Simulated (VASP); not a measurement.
# TePb (Fm-3m) in VASP: dielectric tensor with r2SCAN

Aim: the dielectric tensor of TePb with r2SCAN.

Everything below comes from runs of VASP 6.6.1. Logs are shortened: lines on timing, memory, paths and dates and some standing lists are left out, and cuts for length are marked.

## 1. The cell of the first run

It takes space group Fm-3m (No. 225, cubic). Conventional cell: a = 6.536 Å, b = 6.536 Å, c = 6.536 Å, α = 90.00°, β = 90.00°, γ = 90.00°. Pb (site symmetry m-3m) has 6 Te at 3.27 Å within 4.3 Å. Within 4.3 Å of Te (site symmetry m-3m) lie 6 Pb at 3.27 Å.

## 2. Dielectric tensor, r2SCAN

INCAR reads:

```
ALGO = Normal
EDIFF = 1E-8
ENCUT = 520
ISIF = 2
ISMEAR = 0
LASPH = True
LCALCEPS = True
LCHARG = False
LMIXTAU = True
LREAL = False
LWAVE = False
METAGGA = R2SCAN
NELM = 80
PREC = Accurate
SIGMA = 0.01
```

KPOINTS reads:

```
k-points
0
Gamma
  6 6 6
```

POSCAR reads:

```
TePb
1.0
    0.0000000000      3.2678368409      3.2678368409
    3.2678368409      0.0000000000      3.2678368409
    3.2678368409      3.2678368409      0.0000000000
Pb Te
1 1
Direct
    0.0000000000      0.0000000000      0.0000000000
    0.5000000000      0.5000000000      0.5000000000
```

Potentials or basis: VASP PAW PBE potentials, release 64 (Pb_d, Te).

The run is started by

```sh
cat potpaw_PBE.64/Pb_d/POTCAR potpaw_PBE.64/Te/POTCAR > POTCAR
mpirun -np 1 vasp_std > vasp.out
```

OUTCAR:

```text
EDIFF = 1E-8
   ENCUT = 520
   ISIF = 2
   ISMEAR = 0
   LASPH = True
   LREAL = False
   METAGGA = R2SCAN
   NELM = 80
   PREC = Accurate

 ion  position               nearest neighbor table
   1  0.000  0.000  0.000-   2 3.27   2 3.27   2 3.27   2 3.27   2 3.27   2 3.27
   2  0.500  0.500  0.500-   1 3.27   1 3.27   1 3.27   1 3.27   1 3.27   1 3.27

  LATTYP: Found a face centered cubic cell.
 ALAT       =     6.5356736818

  Lattice vectors:

 A1 = (   0.0000000000,   3.2678368409,   3.2678368409)
 A2 = (   3.2678368409,   0.0000000000,   3.2678368409)
 A3 = (   3.2678368409,   3.2678368409,   0.0000000000)

Analysis of symmetry for initial positions (statically):
=====================================================================
 Subroutine PRICEL returns:
 Original cell was already a primitive cell.

 Routine SETGRP: Setting up the symmetry group for a
 face centered cubic supercell.

 Subroutine GETGRP returns: Found 48 space group operations
 (whereof 48 operations were pure point group operations)
 out of a pool of 48 trial point group operations.

The static configuration has the point symmetry O_h .

Analysis of symmetry for dynamics (positions and initial velocities):
=====================================================================
 Subroutine PRICEL returns:
 Original cell was already a primitive cell.

 Routine SETGRP: Setting up the symmetry group for a
 face centered cubic supercell.

 Subroutine GETGRP returns: Found 48 space group operations
 (whereof 48 operations were pure point group operations)
 out of a pool of 48 trial point group operations.

The dynamic configuration has the point symmetry O_h .

 Subroutine INISYM returns: Found 48 space group operations
 (whereof 48 operations are pure point group operations),
 and found     1 'primitive' translations

----------------------------------------------------------------------------------------

                                     Primitive cell

  volume of cell :      69.7929

  direct lattice vectors                    reciprocal lattice vectors
     0.000000000  3.267836841  3.267836841    -0.153006415  0.153006415  0.153006415
     3.267836841  0.000000000  3.267836841     0.153006415 -0.153006415  0.153006415
     3.267836841  3.267836841  0.000000000     0.153006415  0.153006415 -0.153006415

  length of vectors
     4.621419180  4.621419180  4.621419180     0.265014885  0.265014885  0.265014885

  position of ions in fractional coordinates (direct lattice)
     0.000000000  0.000000000  0.000000000
     0.500000000  0.500000000  0.500000000

  ion indices of the primitive-cell ions
   primitive index   ion index
                 1           1
                 2           2

----------------------------------------------------------------------------------------

 KPOINTS: k-points

Automatic generation of k-mesh.
 Grid dimensions read from file:
 generate k-points for:    6    6    6

 Generating k-lattice:

  Cartesian coordinates                     Fractional coordinates (reciprocal lattice)
    -0.025501069  0.025501069  0.025501069     0.166666667  0.000000000  0.000000000
     0.025501069 -0.025501069  0.025501069     0.000000000  0.166666667  0.000000000
     0.025501069  0.025501069 -0.025501069     0.000000000  0.000000000  0.166666667

  Length of vectors
     0.044169147  0.044169147  0.044169147

  Shift w.r.t. Gamma in fractional coordinates (k-lattice)
     0.000000000  0.000000000  0.000000000

 Subroutine IBZKPT returns following result:
 ===========================================

 Found     16 irreducible k-points:

 Following reciprocal coordinates:
            Coordinates               Weight
  0.000000  0.000000  0.000000      1.000000
  0.166667  0.000000  0.000000      8.000000
  0.333333  0.000000  0.000000      8.000000
  0.500000  0.000000  0.000000      4.000000
  0.166667  0.166667  0.000000      6.000000
  0.333333  0.166667  0.000000     24.000000
[... 8 lines left out ...]
 -0.333333  0.333333  0.166667     24.000000
 -0.333333  0.500000  0.166667     12.000000
[... 18 lines left out ...]
   EDIFF  = 0.1E-07   stopping-criterion for ELM
   LREAL  =      F    real-space projection
   EDIFFG = 0.1E-06   stopping-criterion for IOM
   NSW    =      0    number of steps for IOM
   IBRION =     -1    ionic relax: 0-MD 1-quasi-New 2-CG
   NFREE  =      0    steps in history (QN), initial steepest desc. (CG)
   ISIF   =      2    stress and relaxation
   ISYM   =      2    0-nonsym 1-usesym 2-fastsym
   POTIM  = 0.5000    time-step for ionic-motion
   TEBEG  =    0.0;   TEEND  =   0.0 temperature during run
   PSTRESS=    0.0 pullay stress
   NELECT =      20.0000    total number of electrons
   NUPDOWN=      -1.0000    fix difference up-down
   EMIN   =  10.00;   EMAX   =-10.00  energy-range for DOS
   EFERMI =   0.00;   METHOD = LEGACY
   ISMEAR =     0;   SIGMA  =   0.01  broadening in eV -4-tet -1-fermi 0-gaus
   EFERMI_NEDOS =   21; number of points for ismear=-14 and -15
   IALGO  =     38    algorithm
   IMIX   =      4    mixing-type and parameters
     AMIX     =   0.40;   BMIX     =  1.00
     AMIX_MAG =   1.60;   BMIX_MAG =  1.00
  volume/ion in A,a.u.               =      34.90       235.49
  Fermi-wavevector in a.u.,A,eV,Ry     =   1.079314  2.039608 15.849680  1.164919
  Thomas-Fermi vector in A             =   2.215276
   LORBIT       =      0    0 simple, 1 ext, 2 COOP (PROOUT), +10 PAW based schemes
   METAGGA = R2SCAN    functional components
   LHFCALC =     F    Hartree Fock is set to
   AEXX    =    0.0000 exact exchange contribution
   IVDW    =     0    specifies the selected vdW correction
   LEPSILON=     F    determine dielectric tensor
   LRPA    =     F    only Hartree local field effects (RPA)
   LRPA       =     F
 non-spin polarized calculation
 Gauss-broadening in eV      SIGMA  =   0.01
  energy-cutoff  :      520.00
  volume of cell :       69.79
 maximum number of plane-waves:      1895
 NGX is ok and might be reduce to    36
   NGX = 17   NGY = 17   NGZ = 17

 Total electronic dipole moment: p[elc]=(    -0.00000    -0.00000     0.00000 ) |e| Angst

 Total electronic dipole moment: p[elc]=(     0.00000    -0.00000     0.00000 ) |e| Angst

 number of electron      20.0000002 magnetization

 Free energy of the ion-electron system (eV)
  ---------------------------------------------------
  ext. energy  EPLUGINS =         0.00000000
  ---------------------------------------------------
  free energy    TOTEN  =       -82.70680829 eV

  energy without entropy =      -82.70680829  energy(sigma->0) =      -82.70680829

 E-fermi :   5.1239     XC(G=0):  -9.6530

 val. band max:        5.0674191455   @ k =   0.0000   0.0000   0.5000
 cond. band min:   10000.0000000000   @ k =   0.0000   0.0000   0.0000
 fundamental gap:   9994.9325808545
 Fermi energy:         5.1238846477

 k-point     1 :       0.0000    0.0000    0.0000
  band No.  band energies     occupation
      1     -12.2487      2.00000
      2     -12.2486      2.00000
      3     -12.2396      2.00000
      4     -12.2395      2.00000
      5     -12.2395      2.00000
      6      -7.1537      2.00000
      7      -0.6522      2.00000
      8       3.7141      2.00000
      9       3.7141      2.00000
     10       3.7141      2.00000
     11   10000.0000      0.00000
     12   10000.0000      0.00000
     13   10000.0000      0.00000
     14   10000.0000      0.00000
[... 377 lines left out ...]
      1     -12.2697      2.00000
      2     -12.2491      2.00000
      3     -12.2409      2.00000
      4     -12.2294      2.00000
      5     -12.2270      2.00000
      6      -6.3359      2.00000
      7      -2.3433      2.00000
      8       3.1527      2.00000
      9       3.2398      2.00000
     10       3.9278      2.00000
     11   10000.0000      0.00000
     12   10000.0000      0.00000
     13   10000.0000      0.00000
     14   10000.0000      0.00000

 [... further k-points ...]

------------------------ aborting loop because EDIFF is reached ----------------------------------------

            Ionic dipole moment: p[ion]=(   -19.60702   -19.60702   -19.60702 ) |e| Angst

 Total electronic dipole moment: p[elc]=(     0.00060     0.00060     0.08088 ) |e| Angst

 MACROSCOPIC STATIC DIELECTRIC TENSOR (including local field effects)
 ------------------------------------------------------
          21.969904     0.000000    -0.000000
           0.000000    21.969904     0.000000
           0.000000     0.000000    21.969904
 ------------------------------------------------------

 PIEZOELECTRIC TENSOR (including local field effects) (e Angst)
          XX          YY          ZZ          XY          YZ          ZX
  --------------------------------------------------------------------------------
  x     0.00000     0.00000     0.00000     0.00000     0.00000     0.00000
  y     0.00000     0.00000     0.00000     0.00000     0.00000     0.00000
  z     0.00000     0.00000     0.00000     0.00000     0.00000     0.00000

 PIEZOELECTRIC TENSOR (including local field effects) (C/m^2)
          XX          YY          ZZ          XY          YZ          ZX
  --------------------------------------------------------------------------------
  x     0.00000     0.00000     0.00000     0.00000     0.00000     0.00000
  y     0.00000     0.00000     0.00000     0.00000     0.00000     0.00000
  z     0.00000     0.00000     0.00000     0.00000     0.00000     0.00000

 BORN EFFECTIVE CHARGES (including local field effects) (in |e|, cummulative output)
 ---------------------------------------------------------------------------------
 ion    1
    1     5.64774     0.00000    -0.00000
    2     0.00000     5.64774     0.00000
    3     0.00000     0.00000     5.64774
 ion    2
    1    -5.64774     0.00000     0.00000
    2    -0.00000    -5.64774    -0.00000
    3     0.00000    -0.00000    -5.64774

  FORCE on cell =-STRESS in cart. coord.  units (eV):
  Direction    XX          YY          ZZ          XY          YZ          ZX
  --------------------------------------------------------------------------------------
  -------------------------------------------------------------------------------------
  Total       -0.0065093     -0.0065093     -0.0065093      0.0000000     -0.0000000     -0.0000000
  in kB       -0.1494275     -0.1494275     -0.1494275      0.0000000     -0.0000000     -0.0000000
  external PRESSURE =      -0.1494275 kB  Pullay stress =       0.0000000 kB

 VOLUME and BASIS-vectors are now :
 -----------------------------------------------------------------------------
  energy-cutoff  :      520.00
  volume of cell :       69.79
      direct lattice vectors                 reciprocal lattice vectors
     0.000000000  3.267836841  3.267836841    -0.153006415  0.153006415  0.153006415
     3.267836841  0.000000000  3.267836841     0.153006415 -0.153006415  0.153006415
     3.267836841  3.267836841  0.000000000     0.153006415  0.153006415 -0.153006415

 POSITION                                       TOTAL-FORCE (eV/Angst)
 -----------------------------------------------------------------------------------
      0.00000      0.00000      0.00000         0.000000     -0.000000      0.000000
      3.26784      3.26784      3.26784        -0.000000      0.000000     -0.000000
 -----------------------------------------------------------------------------------
    total drift:                               -0.000000      0.000000      0.000000

  FREE ENERGIE OF THE ION-ELECTRON SYSTEM (eV)
  ---------------------------------------------------
  free  energy   TOTEN  =       -82.7068082943 eV

  energy  without entropy=      -82.7068082943  energy(sigma->0) =      -82.70680829
```

Wall time 42 min (1 thread of Intel Xeon Platinum 8488C (Sapphire Rapids), shared host); peak memory 0.46 GiB.

What came out:

```yaml
Band_gap_on_the_k_mesh: 1.09 eV
Electronic_dielectric_tensor_diagonal: 21.97
Born_charges_mean_of_the_diagonal: Pb +5.65; Te -5.65 e
```

Levels at points of the mesh, in eV from the valence-band top:
```csv
k point,band 8,band 9,band 10,band 11,band 12,band 13
"(0.00, 0.00, 0.00)",-1.35,-1.35,-1.35,4.32,4.32,4.32
"(0.50, 0.00, 0.00)",-0.90,-0.90,0.00,1.09,1.51,1.51
"(0.50, 0.50, 0.00)",-4.41,-2.76,-2.76,3.74,5.71,5.71
```

Electronic dielectric tensor:
```
21.97  0.00  0.00
 0.00 21.97  0.00
 0.00  0.00 21.97
```

Born effective charge tensors (e):
atom 1, Pb
```
5.65 0.00 0.00
0.00 5.65 0.00
0.00 0.00 5.65
```
atom 2, Te
```
-5.65  0.00  0.00
 0.00 -5.65  0.00
 0.00  0.00 -5.65
```

Dipole moments of the cell (e·Å, modulo the quantum; the electronic one includes what the last applied field induces): ionic -19.607, -19.607, -19.607; electronic 0.001, 0.001, 0.081

Caveat: the PAW data sets were made with another functional, which shifts forces and pressure a little; spin-orbit coupling is left out, which moves the levels of the heavy elements. A k mesh can miss the band edges.

Where the log of VASP gives a gap of about 10000 eV, its empty bands hold a placeholder energy. The results here don't use that gap.

Refining the calculation:

The output of the VASP run above holds a warning:

```
One or more components of EFIELD_PEAD are too large for comfort. In
all probability, you are too near to the onset of Zener tunneling.
Possible SOLUTIONS:
) Choose a smaller electric field.
) Use a less dense grid of k-points.
```

The finite field is too strong for this gap and k mesh. Near the onset of Zener tunnelling the polarised state is no longer stable, and the response needn't be linear. A weaker field also needs a tight EDIFF, as the signal shrinks with it.

So the calculation was run again with this line in the INCAR, and nothing else changed:

```
EFIELD_PEAD = 0.002 0.002 0.002
```

The warning no longer appears.

|  | first run | second run |
| --- | --- | --- |
| electronic dielectric constant, mean of the diagonal | 21.97 | 21.94 |
| largest Born charge in size, mean of the diagonal (e) | 5.65 | 5.69 |

With the change the largest Born charge rises by 0.04 e. The weaker field's signal is nearer the noise of the electronic convergence, so the difference is a guide to the uncertainty rather than a correction.

Both runs used VASP 6.6.1, the later one in a build with local bug fixes that don't change this comparison. The second took 21 min on one core of an Intel Xeon 6975P-C, on a shared host.
